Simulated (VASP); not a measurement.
# MgO (I4mm) in VASP: notebook, part 2 of 2

VASP 6.6.1.

**3. Single point, LDA (all O atoms moved +0.062 Å, as atom 2 along Cartesian [0 0 1])**

File INCAR:

```
PREC     = Accurate       # precision mode
ENCUT    = 520            # plane-wave cutoff, eV
EDIFF    = 1E-6           # SCF threshold, eV
ISMEAR   = 0              # smearing method
SIGMA    = 0.05           # smearing width, eV
LREAL    = F              # projectors in reciprocal space
LASPH    = T              # aspherical terms in the spheres
NELM     = 100            # most SCF steps
ALGO     = Normal         # electronic algorithm
ISIF     = 2              # what is computed and relaxed
LWAVE    = F              # write WAVECAR
LCHARG   = F              # write CHGCAR
NBANDS   = 11             # bands
```

File KPOINTS:

```
Automatic mesh
0
Gamma
  10 10 10
```

File POSCAR:

```
MgO
1.0
    0.0000000000      2.1351500000      2.1351500000
    2.1351500000      0.0000000000      2.1351500000
    2.1351500000      2.1351500000      0.0000000000
Mg O
1 1
Direct
    0.0000000000      0.0000000000      0.0000000000
    0.5146359741      0.5146359741      0.4853640259
```

Potentials or basis: VASP PAW LDA potentials, release 64 (Mg, O).

The run is started by

```console
$ cat potpaw_LDA.64/Mg/POTCAR potpaw_LDA.64/O/POTCAR > POTCAR
$ mpirun -np 1 vasp_std > vasp.out
```

OUTCAR:

```text
PREC = Accurate
   ENCUT = 520
   EDIFF = 1E-6
   ISMEAR = 0
   LREAL = F
   LASPH = T
   NELM = 100
   ISIF = 2

 ion  position               nearest neighbor table
   1  0.000  0.000  0.000-   2 2.07   2 2.14   2 2.14   2 2.14   2 2.14   2 2.20
   2  0.515  0.515  0.485-   1 2.07   1 2.14   1 2.14   1 2.14   1 2.14   1 2.20

  LATTYP: Found a face centered cubic cell.
 ALAT       =     4.2703000000

  Lattice vectors:

 A1 = (   0.0000000000,   2.1351500000,   2.1351500000)
 A2 = (   2.1351500000,   0.0000000000,   2.1351500000)
 A3 = (   2.1351500000,   2.1351500000,   0.0000000000)

Analysis of symmetry for initial positions (statically):
=====================================================================
 Subroutine PRICEL returns:
 Original cell was already a primitive cell.

 Routine SETGRP: Setting up the symmetry group for a
 face centered cubic supercell.

 Subroutine GETGRP returns: Found  8 space group operations
 (whereof  8 operations were pure point group operations)
 out of a pool of 48 trial point group operations.

The static configuration has the point symmetry C_4v.

Analysis of symmetry for dynamics (positions and initial velocities):
=====================================================================
 Subroutine PRICEL returns:
 Original cell was already a primitive cell.

 Routine SETGRP: Setting up the symmetry group for a
 face centered cubic supercell.

 Subroutine GETGRP returns: Found  8 space group operations
 (whereof  8 operations were pure point group operations)
 out of a pool of 48 trial point group operations.

The dynamic configuration has the point symmetry C_4v.

 Subroutine INISYM returns: Found  8 space group operations
 (whereof  8 operations are pure point group operations),
 and found     1 'primitive' translations

----------------------------------------------------------------------------------------

                                     Primitive cell

  volume of cell :      19.4677

  direct lattice vectors                    reciprocal lattice vectors
     0.000000000  2.135150000  2.135150000    -0.234175585  0.234175585  0.234175585
     2.135150000  0.000000000  2.135150000     0.234175585 -0.234175585  0.234175585
     2.135150000  2.135150000  0.000000000     0.234175585  0.234175585 -0.234175585

  length of vectors
     3.019558088  3.019558088  3.019558088     0.405604011  0.405604011  0.405604011

  position of ions in fractional coordinates (direct lattice)
     0.000000000  0.000000000  0.000000000
     0.514635974  0.514635974  0.485364026

  ion indices of the primitive-cell ions
   primitive index   ion index
                 1           1
                 2           2

----------------------------------------------------------------------------------------

 KPOINTS: Automatic mesh

Automatic generation of k-mesh.
 Grid dimensions read from file:
 generate k-points for:   10   10   10

 Generating k-lattice:

  Cartesian coordinates                     Fractional coordinates (reciprocal lattice)
    -0.023417558  0.023417558  0.023417558     0.100000000  0.000000000  0.000000000
     0.023417558 -0.023417558  0.023417558     0.000000000  0.100000000  0.000000000
     0.023417558  0.023417558 -0.023417558     0.000000000  0.000000000  0.100000000

  Length of vectors
     0.040560401  0.040560401  0.040560401

  Shift w.r.t. Gamma in fractional coordinates (k-lattice)
     0.000000000  0.000000000  0.000000000

 Subroutine IBZKPT returns following result:
 ===========================================

 Found    102 irreducible k-points:

 Following reciprocal coordinates:
            Coordinates               Weight
  0.000000  0.000000  0.000000      1.000000
  0.100000  0.000000  0.000000      8.000000
  0.200000  0.000000  0.000000      8.000000
  0.300000  0.000000  0.000000      8.000000
  0.400000  0.000000  0.000000      8.000000
  0.500000  0.000000  0.000000      4.000000
[... 16 lines left out ...]
 -0.100000  0.100000  0.000000      4.000000
  0.000000 -0.100000  0.100000      8.000000
 [... further k-points ...]
   k-points           NKPTS =    102   k-points in BZ     NKDIM =    102   number of bands    NBANDS=     11
   number of dos      NEDOS =    301   number of ions     NIONS =      2
   total plane-waves  NPLWV =  13824
   dimension x,y,z NGX =    24 NGY =   24 NGZ =   24
   dimension x,y,z NGXF=    48 NGYF=   48 NGZF=   48
   ions per type =               1   1
   NGX,Y,Z   is equivalent  to a cutoff of  13.21, 13.21, 13.21 a.u.
   NGXF,Y,Z  is equivalent  to a cutoff of  26.43, 26.43, 26.43 a.u.
 SYSTEM =  unknown system
   PREC   = accura    normal or accurate (medium, high low for compatibility)
   ISTART =      0    job   : 0-new  1-cont  2-samecut
   ICHARG =      2    charge: 1-file 2-atom 10-const
   ISPIN  =      1    spin polarized calculation?
   LNONCOLLINEAR =      F non collinear calculations
   LSORBIT =      F    spin-orbit coupling
   LASPH  =      T    aspherical Exc in radial PAW
   ENCUT  =  520.0 eV  38.22 Ry    6.18 a.u.   5.61  5.61  5.61*2*pi/ulx,y,z
   NELM   =    100;   NELMIN=  2; NELMDL= -5     # of ELM steps
   EDIFF  = 0.1E-05   stopping-criterion for ELM
   LREAL  =      F    real-space projection
   EDIFFG = 0.1E-04   stopping-criterion for IOM
   NSW    =      0    number of steps for IOM
   IBRION =     -1    ionic relax: 0-MD 1-quasi-New 2-CG
   NFREE  =      0    steps in history (QN), initial steepest desc. (CG)
   ISIF   =      2    stress and relaxation
   ISYM   =      2    0-nonsym 1-usesym 2-fastsym
   POTIM  = 0.5000    time-step for ionic-motion
   TEBEG  =    0.0;   TEEND  =   0.0 temperature during run
   PSTRESS=    0.0 pullay stress
   NELECT =       8.0000    total number of electrons
   NUPDOWN=      -1.0000    fix difference up-down
   EMIN   =  10.00;   EMAX   =-10.00  energy-range for DOS
   EFERMI =   0.00;   METHOD = LEGACY
   ISMEAR =     0;   SIGMA  =   0.05  broadening in eV -4-tet -1-fermi 0-gaus
   EFERMI_NEDOS =   21; number of points for ismear=-14 and -15
   IALGO  =     38    algorithm
   IMIX   =      4    mixing-type and parameters
     AMIX     =   0.40;   BMIX     =  1.00
     AMIX_MAG =   1.60;   BMIX_MAG =  1.00
  volume/ion in A,a.u.               =       9.73        65.69
  Fermi-wavevector in a.u.,A,eV,Ry     =   1.217119  2.300022 20.155386  1.481379
  Thomas-Fermi vector in A             =   2.352450
   LORBIT       =      0    0 simple, 1 ext, 2 COOP (PROOUT), +10 PAW based schemes
   GGA     = CA    functional components
   LHFCALC =     F    Hartree Fock is set to
   AEXX    =    0.0000 exact exchange contribution
   IVDW    =     0    specifies the selected vdW correction
   LEPSILON=     F    determine dielectric tensor
   LRPA    =     F    only Hartree local field effects (RPA)
 non-spin polarized calculation
 Gauss-broadening in eV      SIGMA  =   0.05
  energy-cutoff  :      520.00
  volume of cell :       19.47
 maximum number of plane-waves:       544
   NGX = 11   NGY = 11   NGZ = 11

 number of electron       8.0000000 magnetization

 Free energy of the ion-electron system (eV)
  ---------------------------------------------------
  ext. energy  EPLUGINS =         0.00000000
  ---------------------------------------------------
  free energy    TOTEN  =       -13.36580171 eV

  energy without entropy =      -13.36580171  energy(sigma->0) =      -13.36580171

 E-fermi :   2.8791     XC(G=0): -11.3931

 val. band max:        2.5712358888   @ k =   0.0000   0.0000   0.0000
 cond. band min:       6.8362470455   @ k =   0.0000   0.0000   0.0000
 fundamental gap:      4.2650111567
 Fermi energy:         2.8791258022

 k-point     1 :       0.0000    0.0000    0.0000
  band No.  band energies     occupation
      1     -14.2189      2.00000
      2       2.5656      2.00000
      3       2.5712      2.00000
      4       2.5712      2.00000
      5       6.8362      0.00000
      6      17.8822      0.00000
      7      17.8897      0.00000
      8      17.8897      0.00000
      9      21.7852      0.00000
     10      23.3895      0.00000
     11      23.3964      0.00000
[... 309 lines left out ...]
 k-point    24 :       0.0000   -0.1000    0.1000
  band No.  band energies     occupation
      1     -13.9546      2.00000
      2       1.2083      2.00000
      3       2.2479      2.00000
      4       2.4609      2.00000
      5       8.2538      0.00000
      6      15.6155      0.00000
      7      18.1844      0.00000
      8      18.5392      0.00000
      9      21.2092      0.00000
     10      22.6716      0.00000
     11      24.6351      0.00000

 [... further k-points ...]
[... 5 lines left out ...]
  --------------------------------------------------------------------------------------
  -------------------------------------------------------------------------------------
  Total       -1.6114830     -1.6114830     -1.4718002      0.0000000     -0.0000000      0.0000000
  in kB     -132.6236990   -132.6236990   -121.1279236      0.0000000     -0.0000000      0.0000000
  external PRESSURE =    -128.7917739 kB  Pullay stress =       0.0000000 kB

 VOLUME and BASIS-vectors are now :
 -----------------------------------------------------------------------------
  energy-cutoff  :      520.00
  volume of cell :       19.47
      direct lattice vectors                 reciprocal lattice vectors
     0.000000000  2.135150000  2.135150000    -0.234175585  0.234175585  0.234175585
     2.135150000  0.000000000  2.135150000     0.234175585 -0.234175585  0.234175585
     2.135150000  2.135150000  0.000000000     0.234175585  0.234175585 -0.234175585

 POSITION                                       TOTAL-FORCE (eV/Angst)
 -----------------------------------------------------------------------------------
      0.00000      0.00000      0.00000         0.000000      0.000000      0.262268
      2.13515      2.13515      2.19765         0.000000      0.000000     -0.262268
 -----------------------------------------------------------------------------------
    total drift:                                0.000000      0.000000     -0.000618

  FREE ENERGIE OF THE ION-ELECTRON SYSTEM (eV)
  ---------------------------------------------------
  free  energy   TOTEN  =       -13.3658017128 eV

  energy  without entropy=      -13.3658017128  energy(sigma->0) =      -13.36580171
```

It took 25 s on 1 thread of AMD EPYC 7R43 (Zen 3), shared host; peak memory 0.11 GiB.

What came out:

| Item | Value |
| --- | --- |
| Free energy | -13.3658 eV |
| Pressure | -12.9 GPa |
| Largest force | 0.262 eV/Å |
| Band gap on the k mesh | 4.26 eV, direct |

Forces on the atoms (eV/Å):
```
Mg   0.000  0.000  0.262
O    0.000  0.000 -0.262
```

Stress tensor (GPa, compression positive):
```
-13.26   0.00   0.00
  0.00 -13.26   0.00
  0.00   0.00 -12.11
```

Levels at points of the mesh, in eV from the valence-band top:
```tsv
k point	band 2	band 3	band 4	band 5	band 6	band 7
(0.00, 0.00, 0.00)	-0.01	0.00	0.00	4.26	15.31	15.32
(0.50, 0.00, 0.00)	-4.52	-0.62	-0.62	7.48	11.93	15.58
(0.50, 0.50, 0.00)	-3.98	-1.31	-1.31	8.85	9.24	12.48
(0.00, 0.50, 0.50)	-3.98	-1.32	-1.31	8.86	9.25	12.47
```

Caveat: the cell differs from its parent crystal (all O atoms moved +0.062 Å, as atom 2 along Cartesian [0 0 1]).

**4. Single point, LDA (all O atoms moved +0.037 Å, as atom 2 along Cartesian [0 0 1])**

File INCAR:

```
PREC     = Accurate       # precision mode
ENCUT    = 520            # plane-wave cutoff, eV
EDIFF    = 1E-7           # SCF threshold, eV
ISMEAR   = 0              # smearing method
SIGMA    = 0.05           # smearing width, eV
LREAL    = False          # projectors in reciprocal space
LASPH    = True           # aspherical terms in the spheres
NELM     = 80             # most SCF steps
ALGO     = Normal         # electronic algorithm
ISIF     = 2              # what is computed and relaxed
LWAVE    = False          # write WAVECAR
LCHARG   = True           # write CHGCAR
GGA      = CA             # functional
LELF     = True           # ELF
LVHAR    = True         
NBANDS   = 11             # bands
```

File KPOINTS:

```
regular mesh
0
Gamma
  10 10 10
```

Edit POSCAR of step 3 so:

```diff
@@ -9,2 +9,2 @@
     0.0000000000      0.0000000000      0.0000000000
-    0.5146359741      0.5146359741      0.4853640259
+    0.5087815844      0.5087815844      0.4912184156
```

The run is started by

```console
$ cat potpaw_LDA.64/Mg/POTCAR potpaw_LDA.64/O/POTCAR > POTCAR
$ mpirun -np 1 vasp_std > vasp.out
```

It took 26 s on 1 thread of AMD EPYC 7R43 (Zen 3), shared host; peak memory 0.11 GiB.

The run converged. Its results:

| Item | Value |
| --- | --- |
| Free energy | -13.3710 eV |
| Pressure | -13.1 GPa |
| Largest force | 0.154 eV/Å |
| Band gap on the k mesh | 4.27 eV, direct |

Forces in eV/Å, atoms in the order of the input:
```
Mg   0.000  0.000  0.154
O    0.000  0.000 -0.154
```

Stress tensor (GPa, compression positive):
```
-13.27   0.00   0.00
  0.00 -13.27   0.00
  0.00   0.00 -12.86
```

Levels at points of the mesh, in eV from the valence-band top:
```
           k point  band 1  band 2  band 3  band 4  band 5  band 6  band 7  band 8  band 9
(0.00, 0.00, 0.00)  -16.79    0.00    0.00    0.00    4.27   15.30   15.31   15.31   19.22
(0.50, 0.00, 0.00)  -15.54   -4.52   -0.62   -0.62    7.48   11.94   15.58   15.59   19.96
(0.50, 0.50, 0.00)  -15.29   -3.98   -1.31   -1.31    8.85    9.26   12.47   18.03   18.03
(0.00, 0.50, 0.50)  -15.29   -3.98   -1.32   -1.32    8.85    9.26   12.47   18.02   18.03
```

Caveat: the cell differs from its parent crystal (all O atoms moved +0.037 Å, as atom 2 along Cartesian [0 0 1]).

**5. Single point, LDA (all O atoms moved +0.013 Å, as atom 2 along Cartesian [0 0 1])**

File INCAR:

```
SYSTEM = MgO
PREC     = Accurate       ! precision mode
ENCUT    = 520            ! plane-wave cutoff, eV
EDIFF    = 1E-7           ! SCF threshold, eV
ISMEAR   = 0              ! smearing method
SIGMA    = 0.05           ! smearing width, eV
LREAL    = .False.        ! projectors in reciprocal space
LASPH    = .True.         ! aspherical terms in the spheres
NELM     = 100            ! most SCF steps
ALGO     = Normal         ! electronic algorithm
ISIF     = 2              ! what is computed and relaxed
LWAVE    = .False.        ! write WAVECAR
LCHARG   = .False.        ! write CHGCAR
NBANDS   = 11             ! bands
```

File KPOINTS:

```
regular mesh
0
Gamma
  10 10 10
  0 0 0
```

Edit POSCAR of step 4 so:

```diff
@@ -9,2 +9,2 @@
     0.0000000000      0.0000000000      0.0000000000
-    0.5087815844      0.5087815844      0.4912184156
+    0.5029271948      0.5029271948      0.4970728052
```

The run is started by

```console
$ cat potpaw_LDA.64/Mg/POTCAR potpaw_LDA.64/O/POTCAR > POTCAR
$ mpirun -np 1 vasp_std > vasp.out
```

Run time: 27 s. Hardware: 1 thread of AMD EPYC 7R43 (Zen 3), shared host; peak memory 0.1 GiB.

The run converged. Its results:

```
Free energy            : -13.3735 eV
Pressure               : -13.2 GPa
Largest force          : 0.051 eV/Å
Band gap on the k mesh : 4.27 eV, direct
```

Forces in eV/Å, atoms in the order of the input:
```
Mg   0.000  0.000  0.051
O    0.000  0.000 -0.051
```

Levels at points of the mesh, in eV from the valence-band top:
```
           k point  band 2  band 3  band 4  band 5  band 6  band 7
(0.00, 0.00, 0.00)    0.00    0.00    0.00    4.27   15.30   15.30
(0.50, 0.00, 0.00)   -4.52   -0.62   -0.62    7.48   11.94   15.58
(0.50, 0.50, 0.00)   -3.98   -1.32   -1.32    8.85    9.26   12.47
(0.00, 0.50, 0.50)   -3.98   -1.32   -1.32    8.85    9.26   12.47
```

Caveat: the cell differs from its parent crystal (all O atoms moved +0.013 Å, as atom 2 along Cartesian [0 0 1]).

**6. Single point, LDA (all O atoms moved +0.062 Å, as atom 2 along Cartesian [0 0 1])**

File INCAR:

```
PREC     = Accurate       # precision mode
ENCUT    = 600            # plane-wave cutoff, eV
EDIFF    = 1E-6           # SCF threshold, eV
ISMEAR   = 0              # smearing method
SIGMA    = 0.05           # smearing width, eV
LREAL    = F              # projectors in reciprocal space
LASPH    = T              # aspherical terms in the spheres
NELM     = 120            # most SCF steps
ALGO     = Normal         # electronic algorithm
ISIF     = 2              # what is computed and relaxed
LWAVE    = F              # write WAVECAR
LCHARG   = F              # write CHGCAR
NBANDS   = 15             # bands
GGA_COMPAT= F
```

File KPOINTS:

```
Automatic mesh
0
Gamma
  10 10 10
```

Edit POSCAR of step 5 so:

```diff
@@ -9,2 +9,2 @@
     0.0000000000      0.0000000000      0.0000000000
-    0.5029271948      0.5029271948      0.4970728052
+    0.5146359741      0.5146359741      0.4853640259
```

Potentials or basis: VASP PAW LDA potentials, release 64 (Mg_sv, O).

The run is started by

```console
$ cat potpaw_LDA.64/Mg_sv/POTCAR potpaw_LDA.64/O/POTCAR > POTCAR
$ mpirun -np 1 vasp_std > vasp.out
```

It took 8.6 s on 1 thread of Intel Xeon 6975P-C (Granite Rapids), shared host; peak memory 0.14 GiB.

The run converged. Its results:

```yaml
Free_energy: -13.1913 eV
Pressure: -11.1 GPa
Largest_force: 0.267 eV/Å
Band_gap_on_the_k_mesh: 4.29 eV, direct
```

Forces in eV/Å, atoms in the order of the input:
```
Mg   0.000  0.000  0.267
O    0.000  0.000 -0.267
```

Stress tensor (GPa, compression positive):
```
-11.50   0.00   0.00
  0.00 -11.50   0.00
  0.00   0.00 -10.34
```

Levels at points of the mesh, in eV from the valence-band top:
| k point | band 4 | band 5 | band 6 | band 7 | band 8 | band 9 | band 10 | band 11 | band 12 | band 13 |
| --- | --- | --- | --- | --- | --- | --- | --- | --- | --- | --- |
| (0.00, 0.00, 0.00) | -38.94 | -16.78 | -0.01 | 0.00 | 0.00 | 4.29 | 15.31 | 15.32 | 15.32 | 19.21 |
| (0.50, 0.00, 0.00) | -38.95 | -15.51 | -4.51 | -0.62 | -0.62 | 7.49 | 11.95 | 15.59 | 15.61 | 20.04 |
| (0.50, 0.50, 0.00) | -38.97 | -15.29 | -3.95 | -1.31 | -1.31 | 8.85 | 9.30 | 12.48 | 18.04 | 18.04 |
| (0.00, 0.50, 0.50) | -38.97 | -15.29 | -3.95 | -1.31 | -1.31 | 8.86 | 9.31 | 12.47 | 18.03 | 18.07 |

Caveat: the cell differs from its parent crystal (all O atoms moved +0.062 Å, as atom 2 along Cartesian [0 0 1]); the cutoff is under 1.25 times the usual one of these potentials, so pressure, stress and relaxed cells hold a basis-set (Pulay) error.

Refining the calculation:

There is a fault in the input of one of the VASP runs behind these results (MgO, LDA, 10×10×10 mesh, Mg_sv). ENCUT = 600 eV leaves little margin over the default cutoff (ENMAX) of the Mg_sv potential. An incomplete basis shows most in the stress, where it acts as a false pressure (Pulay stress), and so also in a relaxed cell. The usual choice for stresses is about 1.3 times the largest ENMAX.

So the calculation was run again with this line in the INCAR, and nothing else changed:

```
ENCUT = 650
```

|  | first run | second run |
| --- | --- | --- |
| pressure (GPa) | -11.11 | -11.45 |
| gap on the k mesh (eV) | 4.29 | 4.29 |
| largest force on an atom (eV/Å) | 0.267 | 0.266 |

With the change the pressure falls by 0.34 GPa. As far as this setting goes, the second run's values are the better ones. The other settings and the input cell are as before, and weren't tested.

Both runs used VASP 6.6.1, the later one in a build with local bug fixes that don't change this comparison. The second took 15 s on one core of an Intel Xeon 6975P-C, on a shared host.
